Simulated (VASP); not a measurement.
# Si4Se3 (P-43m) in VASP: notebook

The runs below take Si4Se3 through relaxation of cell and atoms, with PBE.

All numbers are computed with VASP 6.6.1; they aren't measurements. Logs are shortened: lines on timing, memory, paths and dates and some standing lists are left out, and cuts for length are marked.

## Step 1: The cell of the first run

Symmetry: P-43m, No. 215, cubic system. Conventional cell: a = 5.200 Å, b = 5.200 Å, c = 5.200 Å, α = 90.00°, β = 90.00°, γ = 90.00°. Within 3.2 Å of Si (site symmetry 3m) lie 3 Se at 2.44 Å and 3 Si at 2.94 Å. Within 3.2 Å of Se (site symmetry -42m) lie 4 Si at 2.44 Å.

## Step 2: Relaxation of cell and atoms, PBE

INCAR

```
PREC = Accurate
ENCUT = 500
EDIFF = 1E-7
ISMEAR = 0
SIGMA = 0.2
LREAL = F
LASPH = T
NELM = 120
ALGO = Normal
ISIF = 3
LWAVE = F
LCHARG = F
GGA = PE
IBRION = 2
NSW = 36
EDIFFG = -0.08
GGA_COMPAT = F
NELMIN = 4
```

KPOINTS

```
regular mesh
0
Gamma
  3 3 3
```

POSCAR

```
Si4Se3
1.0
    5.2000000000      0.0000000000      0.0000000000
    0.0000000000      5.2000000000      0.0000000000
    0.0000000000      0.0000000000      5.2000000000
Si Se
4 3
Direct
    0.2000000000      0.2000000000      0.2000000000
    0.8000000000      0.8000000000      0.2000000000
    0.8000000000      0.2000000000      0.8000000000
    0.2000000000      0.8000000000      0.8000000000
    0.5000000000      0.0000000000      0.5000000000
    0.0000000000      0.5000000000      0.5000000000
    0.5000000000      0.5000000000      0.0000000000
```

Potentials or basis: VASP PAW PBE potentials, release 64 (Si, Se).

Started as:

```sh
$ cat potpaw_PBE.64/Si/POTCAR potpaw_PBE.64/Se/POTCAR > POTCAR
$ mpirun -np 1 vasp_std > vasp.out
```

OUTCAR:

```text
PREC = Accurate
   ENCUT = 500
   EDIFF = 1E-7
   ISMEAR = 0
   LREAL = F
   LASPH = T
   NELM = 120
   ISIF = 3
   GGA = PE
   IBRION = 2
   NSW = 36
   EDIFFG = -0.08
   NELMIN = 4

 ion  position               nearest neighbor table
   1  0.200  0.200  0.200-   5 2.44   6 2.44   7 2.44   2 2.94   3 2.94   4 2.94
   2  0.800  0.800  0.200-   5 2.44   6 2.44   7 2.44   1 2.94   3 2.94   4 2.94
   3  0.800  0.200  0.800-   5 2.44   6 2.44   7 2.44   1 2.94   2 2.94   4 2.94
   4  0.200  0.800  0.800-   5 2.44   6 2.44   7 2.44   1 2.94   2 2.94   3 2.94
   5  0.500  0.000  0.500-   1 2.44   2 2.44   3 2.44   4 2.44
   6  0.000  0.500  0.500-   1 2.44   2 2.44   3 2.44   4 2.44
   7  0.500  0.500  0.000-   1 2.44   2 2.44   3 2.44   4 2.44

  LATTYP: Found a simple cubic cell.
 ALAT       =     5.2000000000

  Lattice vectors:

 A1 = (   5.2000000000,   0.0000000000,   0.0000000000)
 A2 = (   0.0000000000,   5.2000000000,   0.0000000000)
 A3 = (   0.0000000000,   0.0000000000,   5.2000000000)

Analysis of symmetry for initial positions (statically):
=====================================================================
 Subroutine PRICEL returns:
 Original cell was already a primitive cell.

 Routine SETGRP: Setting up the symmetry group for a
 simple cubic supercell.

 Subroutine GETGRP returns: Found 24 space group operations
 (whereof 24 operations were pure point group operations)
 out of a pool of 48 trial point group operations.

The static configuration has the point symmetry T_d .

Analysis of symmetry for dynamics (positions and initial velocities):
=====================================================================
 Subroutine PRICEL returns:
 Original cell was already a primitive cell.

 Routine SETGRP: Setting up the symmetry group for a
 simple cubic supercell.

 Subroutine GETGRP returns: Found 24 space group operations
 (whereof 24 operations were pure point group operations)
 out of a pool of 48 trial point group operations.

The dynamic configuration has the point symmetry T_d .

 Subroutine INISYM returns: Found 24 space group operations
 (whereof 24 operations are pure point group operations),
 and found     1 'primitive' translations

----------------------------------------------------------------------------------------

                                     Primitive cell

  volume of cell :     140.6080

  direct lattice vectors                    reciprocal lattice vectors
     5.200000000  0.000000000  0.000000000     0.192307692  0.000000000  0.000000000
     0.000000000  5.200000000  0.000000000     0.000000000  0.192307692  0.000000000
     0.000000000  0.000000000  5.200000000     0.000000000  0.000000000  0.192307692

  length of vectors
     5.200000000  5.200000000  5.200000000     0.192307692  0.192307692  0.192307692

  position of ions in fractional coordinates (direct lattice)
     0.200000000  0.200000000  0.200000000
     0.800000000  0.800000000  0.200000000
     0.800000000  0.200000000  0.800000000
     0.200000000  0.800000000  0.800000000
     0.500000000  0.000000000  0.500000000
     0.000000000  0.500000000  0.500000000
     0.500000000  0.500000000  0.000000000

  ion indices of the primitive-cell ions
   primitive index   ion index
                 1           1
                 2           2
                 3           3
                 4           4
                 5           5
                 6           6
                 7           7

----------------------------------------------------------------------------------------

 KPOINTS: regular mesh

Automatic generation of k-mesh.
 Grid dimensions read from file:
 generate k-points for:    3    3    3

 Generating k-lattice:

  Cartesian coordinates                     Fractional coordinates (reciprocal lattice)
     0.064102564  0.000000000  0.000000000     0.333333333  0.000000000  0.000000000
     0.000000000  0.064102564  0.000000000     0.000000000  0.333333333  0.000000000
     0.000000000  0.000000000  0.064102564     0.000000000  0.000000000  0.333333333

  Length of vectors
     0.064102564  0.064102564  0.064102564

  Shift w.r.t. Gamma in fractional coordinates (k-lattice)
     0.000000000  0.000000000  0.000000000

 Subroutine IBZKPT returns following result:
 ===========================================

 Found      4 irreducible k-points:

 Following reciprocal coordinates:
            Coordinates               Weight
  0.000000  0.000000  0.000000      1.000000
  0.333333  0.000000  0.000000      6.000000
  0.333333  0.333333  0.000000     12.000000
  0.333333  0.333333  0.333333      8.000000
   k-points           NKPTS =      4   k-points in BZ     NKDIM =      4   number of bands    NBANDS=     21
   number of dos      NEDOS =    301   number of ions     NIONS =      7
   total plane-waves  NPLWV =  64000
   dimension x,y,z NGX =    40 NGY =   40 NGZ =   40
   dimension x,y,z NGXF=    80 NGYF=   80 NGZF=   80
   ions per type =               4   3
   NGX,Y,Z   is equivalent  to a cutoff of  12.79, 12.79, 12.79 a.u.
   NGXF,Y,Z  is equivalent  to a cutoff of  25.58, 25.58, 25.58 a.u.
 SYSTEM =  unknown system
   PREC   = accura    normal or accurate (medium, high low for compatibility)
   ISTART =      0    job   : 0-new  1-cont  2-samecut
   ICHARG =      2    charge: 1-file 2-atom 10-const
   ISPIN  =      1    spin polarized calculation?
   LNONCOLLINEAR =      F non collinear calculations
   LSORBIT =      F    spin-orbit coupling
   LASPH  =      T    aspherical Exc in radial PAW
   ENCUT  =  500.0 eV  36.75 Ry    6.06 a.u.   9.48  9.48  9.48*2*pi/ulx,y,z
   NELM   =    120;   NELMIN=  4; NELMDL= -5     # of ELM steps
   EDIFF  = 0.1E-06   stopping-criterion for ELM
   LREAL  =      F    real-space projection
   EDIFFG = -.8E-01   stopping-criterion for IOM
   NSW    =     36    number of steps for IOM
   IBRION =      2    ionic relax: 0-MD 1-quasi-New 2-CG
   NFREE  =      1    steps in history (QN), initial steepest desc. (CG)
   ISIF   =      3    stress and relaxation
   ISYM   =      2    0-nonsym 1-usesym 2-fastsym
   POTIM  = 0.5000    time-step for ionic-motion
   TEBEG  =    0.0;   TEEND  =   0.0 temperature during run
   PSTRESS=    0.0 pullay stress
   NELECT =      34.0000    total number of electrons
   NUPDOWN=      -1.0000    fix difference up-down
   EMIN   =  10.00;   EMAX   =-10.00  energy-range for DOS
   EFERMI =   0.00;   METHOD = LEGACY
   ISMEAR =     0;   SIGMA  =   0.20  broadening in eV -4-tet -1-fermi 0-gaus
   EFERMI_NEDOS =   21; number of points for ismear=-14 and -15
   IALGO  =     38    algorithm
   IMIX   =      4    mixing-type and parameters
     AMIX     =   0.40;   BMIX     =  1.00
     AMIX_MAG =   1.60;   BMIX_MAG =  1.00
  volume/ion in A,a.u.               =      20.09       135.55
  Fermi-wavevector in a.u.,A,eV,Ry     =   1.019916  1.927362 14.153174  1.040229
  Thomas-Fermi vector in A             =   2.153457
   LORBIT       =      0    0 simple, 1 ext, 2 COOP (PROOUT), +10 PAW based schemes
   GGA     = PE    functional components
   LHFCALC =     F    Hartree Fock is set to
   AEXX    =    0.0000 exact exchange contribution
   IVDW    =     0    specifies the selected vdW correction
   LEPSILON=     F    determine dielectric tensor
   LRPA    =     F    only Hartree local field effects (RPA)
 conjugate gradient relaxation of ions
 non-spin polarized calculation
 Gauss-broadening in eV      SIGMA  =   0.20
  energy-cutoff  :      500.00
  volume of cell :      140.61
 maximum number of plane-waves:      3575
 NGX is ok and might be reduce to    40
   NGX = 19   NGY = 19   NGZ = 19

--------------------------------------- Ionic step        1  -------------------------------------------

 number of electron      34.0000002 magnetization

 Free energy of the ion-electron system (eV)
  ---------------------------------------------------
  ext. energy  EPLUGINS =         0.00000000
  ---------------------------------------------------
  free energy    TOTEN  =       -29.85695046 eV

  energy without entropy =      -29.70760694  energy(sigma->0) =      -29.78227870

------------------------ aborting loop because EDIFF is reached ----------------------------------------

  FORCE on cell =-STRESS in cart. coord.  units (eV):
  Direction    XX          YY          ZZ          XY          YZ          ZX
  --------------------------------------------------------------------------------------
  -------------------------------------------------------------------------------------
  Total        5.1535246      5.1535246      5.1535246      0.0000000      0.0000000      0.0000000
  in kB       58.7225498     58.7225498     58.7225498      0.0000000      0.0000000      0.0000000
  external PRESSURE =      58.7225498 kB  Pullay stress =       0.0000000 kB

 VOLUME and BASIS-vectors are now :
 -----------------------------------------------------------------------------
  energy-cutoff  :      500.00
  volume of cell :      140.61
      direct lattice vectors                 reciprocal lattice vectors
     5.200000000  0.000000000  0.000000000     0.192307692  0.000000000  0.000000000
     0.000000000  5.200000000  0.000000000     0.000000000  0.192307692  0.000000000
     0.000000000  0.000000000  5.200000000     0.000000000  0.000000000  0.192307692
[... 247 lines left out ...]
 POSITION                                       TOTAL-FORCE (eV/Angst)
 -----------------------------------------------------------------------------------
      0.91157      0.91157      0.91157         0.076425      0.076425      0.076425
      4.30920      4.30920      0.91157        -0.076425     -0.076425      0.076425
      4.30920      0.91157      4.30920        -0.076425      0.076425     -0.076425
      0.91157      4.30920      4.30920         0.076425     -0.076425     -0.076425
      2.61038      0.00000      2.61038         0.000000      0.000000      0.000000
      0.00000      2.61038      2.61038         0.000000      0.000000      0.000000
      2.61038      2.61038     -0.00000         0.000000      0.000000      0.000000
 -----------------------------------------------------------------------------------
    total drift:                               -0.000000     -0.000000      0.000000

  FREE ENERGIE OF THE ION-ELECTRON SYSTEM (eV)
  ---------------------------------------------------
  free  energy   TOTEN  =       -31.0595610518 eV

  energy  without entropy=      -30.9128452667  energy(sigma->0) =      -30.98620316

--------------------------------------- Ionic step        8  -------------------------------------------

 number of electron      34.0000003 magnetization

 Free energy of the ion-electron system (eV)
  ---------------------------------------------------
  ext. energy  EPLUGINS =         0.00000000
  ---------------------------------------------------
  free energy    TOTEN  =       -31.06521079 eV

  energy without entropy =      -30.91959233  energy(sigma->0) =      -30.99240156

 E-fermi :   6.1682     XC(G=0):  -9.9244

 val. band max:        6.1462821620   @ k =   0.3333   0.3333   0.0000
 cond. band min:       6.1918444639   @ k =   0.3333   0.3333   0.3333
 fundamental gap:      0.0455623019
 Fermi energy:         6.1681784861

 k-point     1 :       0.0000    0.0000    0.0000
  band No.  band energies     occupation
      1      -9.1565      2.00000
      2      -7.2213      2.00000
      3      -7.2213      2.00000
      4      -3.3997      2.00000
      5      -2.0120      2.00000
      6      -2.0120      2.00000
[... 13 lines left out ...]
     20       5.8775      1.96018
     21       5.8775      1.96018

 k-point     2 :       0.3333    0.0000    0.0000
  band No.  band energies     occupation
      1      -8.7765      2.00000
      2      -7.7707      2.00000
      3      -7.1821      2.00000
      4      -4.0524      2.00000
      5      -1.7473      2.00000
      6      -1.7473      2.00000
[... 13 lines left out ...]
     20       7.8979      0.00000
     21       8.3535      0.00000

 k-point     3 :       0.3333    0.3333    0.0000
  band No.  band energies     occupation
      1      -8.4459      2.00000
      2      -7.7572      2.00000
      3      -7.4872      2.00000
      4      -4.5577      2.00000
      5      -1.5670      2.00000
      6      -1.3273      2.00000
[... 13 lines left out ...]
     20       8.0328      0.00000
     21       8.5472      0.00000

 k-point     4 :       0.3333    0.3333    0.3333
  band No.  band energies     occupation
      1      -8.1859      2.00000
      2      -7.6764      2.00000
      3      -7.6764      2.00000
      4      -4.5285      2.00000
      5      -2.1564      2.00000
      6      -2.1564      2.00000
[... 13 lines left out ...]
     20       8.4011      0.00000
     21       8.5390      0.00000
[... 20 lines left out ...]
 POSITION                                       TOTAL-FORCE (eV/Angst)
 -----------------------------------------------------------------------------------
      0.91316      0.91316      0.91316        -0.032861     -0.032861     -0.032861
      4.28181      4.28181      0.91316         0.032861      0.032861     -0.032861
      4.28181      0.91316      4.28181         0.032861     -0.032861      0.032861
      0.91316      4.28181      4.28181        -0.032861      0.032861      0.032861
      2.59748      0.00000      2.59748         0.000000     -0.000000      0.000000
      0.00000      2.59748      2.59748         0.000000     -0.000000      0.000000
      2.59748      2.59748     -0.00000         0.000000     -0.000000      0.000000
 -----------------------------------------------------------------------------------
    total drift:                                0.000000      0.000000      0.000000

  FREE ENERGIE OF THE ION-ELECTRON SYSTEM (eV)
  ---------------------------------------------------
  free  energy   TOTEN  =       -31.0652107928 eV

  energy  without entropy=      -30.9195923331  energy(sigma->0) =      -30.99240156

 reached required accuracy - stopping structural energy minimisation
```

Run time: 3.1 min. Hardware: 1 thread of Intel Xeon 8259CL, shared host; peak memory 0.24 GiB.

Results:

```yaml
Free_energy: -31.0652 eV
Relaxed_volume: 20.03 Å³/atom
Relaxed_cell: a = 5.195 Å, b = 5.195 Å, c = 5.195 Å, α = 90.00°, β = 90.00°, γ = 90.00°
Space_group_after_relaxing_to_0.1_Å: P-43m (No. 215)
Energy_gained_by_relaxing: 172.6 meV/atom
Ionic_steps: 8
Pressure_after_relaxing: 0.2 GPa
Largest_force_after_relaxing: 0.057 eV/Å
```

Forces in eV/Å, atoms in the order of the input:
```
Si  -0.033 -0.033 -0.033
Si   0.033  0.033 -0.033
Si   0.033 -0.033  0.033
Si  -0.033  0.033  0.033
Se   0.000  0.000  0.000
Se   0.000  0.000  0.000
Se   0.000  0.000  0.000
```

Step by step:
```csv
step,energy change (eV),largest force (eV/Å),pressure (GPa),volume (Å³)
1,0.0000,2.3790,5.87,140.61
2,-0.8021,0.7471,-3.24,156.13
3,-0.8022,0.7413,-3.27,156.19
4,-1.0771,0.4848,-2.51,149.20
5,-1.2000,0.2533,-0.44,141.40
6,-1.2022,0.0924,-0.89,142.62
7,-1.2026,0.1324,-0.77,142.30
8,-1.2083,0.0569,0.18,140.20
```

Final structure:
```
Si Se
1.0
     5.19496    0.00000    0.00000
     0.00000    5.19496    0.00000
     0.00000    0.00000    5.19496
Si Se
4 3
Direct
  0.17578 0.17578 0.17578
  0.82422 0.82422 0.17578
  0.82422 0.17578 0.82422
  0.17578 0.82422 0.82422
  0.50000 0.00000 0.50000
  0.00000 0.50000 0.50000
  0.50000 0.50000 0.00000
```

Levels at points of the mesh, in eV from the Fermi level:
| k point | band 15 | band 16 | band 17 | band 18 | band 19 | band 20 |
| --- | --- | --- | --- | --- | --- | --- |
| (0.00, 0.00, 0.00) | -1.79 | -0.60 | -0.60 | -0.60 | -0.29 | -0.29 |

Caveat: the k points lie up to 0.40 Å⁻¹ apart in the final cell; the highest band isn't always empty, so the run may have too few bands; the relaxation stopped at a loose force limit of 0.08 eV/Å, so its end isn't a converged minimum.

[end of part 1 of 2]

Checking the settings:

There is a warning in the output of one of the VASP runs behind these results (Si4Se3, PBE, 3×3×3 mesh):

```
Your highest band is occupied at some k-points! Unless you are
performing a calculation for an insulator or semiconductor, without
unoccupied bands, you have included TOO FEW BANDS!! Please increase
the parameter NBANDS in file INCAR to ensure that the highest band
is unoccupied at all k-points. It is always recommended to include
a few unoccupied bands to accelerate the convergence of
molecular-dynamics runs (even for insulators or semiconductors),
since the presence of unoccupied bands improves wavefunction
prediction and helps to suppress 'band-crossings'.
```

With 21 bands the highest one wasn't always empty. A run without an empty band can't tell whether further states should be occupied, and if they should, its results are off.

So the calculation was run again with this line in the INCAR, all else as before:

```
NBANDS = 30
```

The warning no longer appears.

|  | first run | second run |
| --- | --- | --- |
| energy per atom, σ → 0 (eV) | -4.4275 | -4.4284 |
| relaxed volume per atom (Å³) | 20.03 | 20.10 |
| relaxed length of the first cell vector (Å) | 5.195 | 5.201 |

Here the values hardly move, which could only be known by checking.

Both runs used VASP 6.6.1, the later one in a build with local bug fixes. The second took 121 s on one core of an Intel Xeon Platinum 8259CL, on a shared host.
